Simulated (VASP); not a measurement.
# TePb (Fm-3m) in VASP: further runs, part 2 of 2

VASP 6.6.1. The steps go on from the part before.

**3. G0W0 quasiparticle levels, PBE**

File POSCAR:

```
TePb
1.0
    0.0000000000      3.2678368418      3.2678368418
    3.2678368418      0.0000000000      3.2678368418
    3.2678368418      3.2678368418      0.0000000000
Pb Te
1 1
Direct
    0.0000000000      0.0000000000      0.0000000000
    0.5000000000      0.5000000000      0.5000000000
```

File INCAR.step1:

```
PREC     = Accurate       # precision mode
ENCUT    = 500            # plane-wave cutoff, eV
EDIFF    = 1E-8           # SCF threshold, eV
ISMEAR   = 0              # smearing method
SIGMA    = 0.01           # smearing width, eV
LREAL    = F              # projectors in reciprocal space
LASPH    = T              # aspherical terms in the spheres
NELM     = 100            # most SCF steps
ALGO     = Normal         # electronic algorithm
LWAVE    = T              # write WAVECAR
LCHARG   = F              # write CHGCAR
GGA      = PE             # functional
```

File INCAR.step2:

```
PREC     = Accurate       # precision mode
ENCUT    = 500            # plane-wave cutoff, eV
EDIFF    = 1E-8           # SCF threshold, eV
ISMEAR   = 0              # smearing method
SIGMA    = 0.01           # smearing width, eV
LREAL    = F              # projectors in reciprocal space
LASPH    = T              # aspherical terms in the spheres
NELM     = 1              # most SCF steps
ALGO     = Exact          # electronic algorithm
LWAVE    = T              # write WAVECAR
LCHARG   = F              # write CHGCAR
GGA      = PE             # functional
NBANDS   = 71             # bands
LOPTICS  = T              # frequency-dependent dielectric function
ISTART   = 1
```

File INCAR.step3:

```
PREC     = Accurate       # precision mode
ENCUT    = 500            # plane-wave cutoff, eV
EDIFF    = 1E-8           # SCF threshold, eV
ISMEAR   = 0              # smearing method
SIGMA    = 0.01           # smearing width, eV
LREAL    = F              # projectors in reciprocal space
LASPH    = T              # aspherical terms in the spheres
ALGO     = EVGW0          # electronic algorithm
LWAVE    = F              # write WAVECAR
LCHARG   = F              # write CHGCAR
GGA      = PE             # functional
NELMGW   = 1            
NBANDS   = 71             # bands
ENCUTGW  = 80.0           # cutoff of the response function
NOMEGA   = 48             # frequency points
PRECFOCK = Fast         
ISTART   = 1            
NBANDSGW = 19
```

File KPOINTS:

```
regular mesh
0
Gamma
  2 2 2
```

Potentials or basis: VASP PAW PBE potentials, release 64 (Pb_d_GW, Te_GW).

Started as:

```console
> cat potpaw_PBE.64/Pb_d_GW/POTCAR potpaw_PBE.64/Te_GW/POTCAR > POTCAR
> cp INCAR.step1 INCAR
> mpirun -np 1 vasp_std > vasp.out
> cp INCAR.step2 INCAR
> mpirun -np 1 vasp_std > vasp.out
> cp INCAR.step3 INCAR
> mpirun -np 1 vasp_std > vasp.out
```

OUTCAR:

```text
PREC = Accurate
   ENCUT = 500
   EDIFF = 1E-8
   ISMEAR = 0
   LREAL = F
   LASPH = T
   GGA = PE
   NELMGW = 1
   ENCUTGW = 80.0
   PRECFOCK = Fast
   ISTART = 1

 ion  position               nearest neighbor table
   1  0.000  0.000  0.000-   2 3.27   2 3.27   2 3.27   2 3.27   2 3.27   2 3.27
   2  0.500  0.500  0.500-   1 3.27   1 3.27   1 3.27   1 3.27   1 3.27   1 3.27

  LATTYP: Found a face centered cubic cell.
 ALAT       =     6.5356736836

  Lattice vectors:
[... 146 lines left out ...]
   LEPSILON=     F    determine dielectric tensor
   LRPA    =     F    only Hartree local field effects (RPA)
   LRPAFORCE           =     F    calculate RPA forces
   ENCUTGW             =  80.0    cutoff for response function in eV
   ENCUTGWSOFT         =  64.0    soft cutoff for Coulomb kernel in GW response function in eV
   ENCUTLF             =  -1.0    cutoff for local field effects
   NELMGW              =     1    number of iterations in solving QP/BSE equation
   NELMHF              =     1    number of iterations in the inner HF iteration
   NKREDLFX            =     1    NKREDLFY  =   1   NKREDLFZ  =   1
 non-spin polarized calculation
 Gauss-broadening in eV      SIGMA  =   0.01
  energy-cutoff  :      500.00
  volume of cell :       69.79
 maximum number of plane-waves:      1807
 NGX is ok and might be reduce to    36
  NGX = 18; NGY = 18; NGZ = 18
   NGX = 17   NGY = 17   NGZ = 17
 maximum number of plane-waves:       116
 NGX is ok and might be reduce to    14

 QP shifts <psi_nk| G(iteration)W_0 |psi_nk>: iteration 1
 for sc-GW calculations column KS-energies equals QP-energies in previous step
 and V_xc(KS)=  KS-energies - (<T + V_ion + V_H > + <T+V_H+V_ion>^1  + <V_x>^1)

 k-point   1 :       0.0000    0.0000    0.0000
  band No.  KS-energies  QP-energies   sigma(KS)   V_xc(KS)     V^pw_x(r,r')   Z            occupation Imag(sigma)

      1    -135.9586    -163.4412     -29.1291       5.4444     -36.1981       0.7949       2.0000       1.0697
      2     -13.2739     -21.6950     -20.1700      -9.8446     -25.2890       0.8156       2.0000       0.9704
      3     -13.2739     -21.6950     -20.1700      -9.8446     -25.2890       0.8156       2.0000       0.9704
      4     -13.2739     -21.6950     -20.1700      -9.8446     -25.2890       0.8156       2.0000       0.9704
      5     -13.2701     -21.6531     -20.1939      -9.8762     -25.3712       0.8125       2.0000       0.9919
      6     -13.2701     -21.6531     -20.1939      -9.8762     -25.3712       0.8125       2.0000       0.9919
[... 44 lines left out ...]
      5     -13.2522     -21.6628     -20.2066      -9.8525     -25.3193       0.8123       2.0000       0.9622
      6     -13.2522     -21.6628     -20.2066      -9.8525     -25.3193       0.8123       2.0000       0.9622
[... 11 lines left out ...]
     18      14.6366      15.0872      -7.4403      -7.9730      -2.8831       0.8459       0.0000      -0.9427
     19      15.3083      15.9428      -7.0244      -7.7779      -2.2041       0.8421       0.0000      -0.9547
```

OUTCAR.step1:

```text
PREC = Accurate
   ENCUT = 500
   EDIFF = 1E-8
   ISMEAR = 0
   LREAL = F
   LASPH = T
[... 250 lines left out ...]
 -----------------------------------------------------------------------------------
      0.00000      0.00000      0.00000         0.000000      0.000000      0.000000
      3.26784      3.26784      3.26784         0.000000      0.000000      0.000000
 -----------------------------------------------------------------------------------
    total drift:                               -0.000000      0.000000      0.000000

  FREE ENERGIE OF THE ION-ELECTRON SYSTEM (eV)
  ---------------------------------------------------
  free  energy   TOTEN  =        -5.9467843967 eV

  energy  without entropy=       -5.9467843967  energy(sigma->0) =       -5.94678440
```

OUTCAR.step2:

```text
PREC = Accurate
   ENCUT = 500
   EDIFF = 1E-8
   ISMEAR = 0
   LREAL = F
[... 610 lines left out ...]
     0.00000   317.32528   317.32528   317.32528     0.00000    -0.00000     0.00000
     2.21839  -170.80631  -170.80631  -170.80631     0.00000     0.00000    -0.00000
     4.43678   -22.95268   -22.95268   -22.95268    -0.00000     0.00000    -0.00000
     6.65517    -5.87985    -5.87985    -5.87985    -0.00000     0.00000    -0.00000
     8.87356    -2.25850    -2.25850    -2.25850     0.00000     0.00000    -0.00000
    11.09194    -4.54670    -4.54670    -4.54670    -0.00000     0.00000    -0.00000
[... 92 lines left out ...]
   217.40210     0.98187     0.98187     0.98187    -0.00000     0.00000    -0.00000
   219.62049     0.98224     0.98224     0.98224    -0.00000     0.00000    -0.00000
```

Wall time 41 s (1 thread of Intel Xeon 6975P-C (Granite Rapids), shared host); peak memory 0.61 GiB.

What came out:

```yaml
Quasiparticle_gap: 1.32 eV
Least_direct_quasiparticle_gap: 1.32 eV
Band_gap_of_the_starting_levels_on_the_mesh: 0.65 eV
Least_direct_gap_of_the_starting_levels_on_the_mesh: 0.65 eV
```

Caveat: the k points lie up to 0.83 Å⁻¹ apart; screening cutoff and mesh are small and nothing is extrapolated, so the quasiparticle values aren't converged; spin-orbit coupling is left out, which moves the levels of the heavy elements.

Checking the settings:

The output of one of the VASP runs behind these results (TePb, GW on PBE, 2×2×2 mesh) holds a warning:

```
Automatic setting of frequency mesh for GW failed. Frequency mesh
properly not suitable for determining QP energies. Consider
increasing number of kpoints.
```

The frequency grid, with NOMEGA = 48 and OMEGAMAX left to VASP, is too coarse for a Kohn–Sham gap of 0.65 eV. The warning speaks of k-points, but it appears when OMEGAMAX/NOMEGA is more than about half the Kohn–Sham gap, and a denser frequency grid ends it on the same k mesh.

The run was repeated with these lines in the INCAR, and nothing else changed:

```
NOMEGA = 112
OMEGAMAX = 30
```

The warning no longer appears. A third run, with NOMEGA = 208, tests whether that is enough.

|  | first run | second run | third run |
| --- | --- | --- | --- |
| quasiparticle gap (eV) | 1.32 | 1.00 | 0.97 |

The coarse grid made the gap 0.32 eV wider than the second run's. Refining further moves it by only 0.03 eV, so about 0.97 eV is the value to keep from these settings. The k mesh, the bands and the response cutoff are unchanged, so this says nothing about their convergence.

All runs used VASP 6.6.1, the later ones in a build with local bug fixes that don't change this comparison. The second took 43 s on one core of an Intel Xeon 6975P-C, on a shared host.
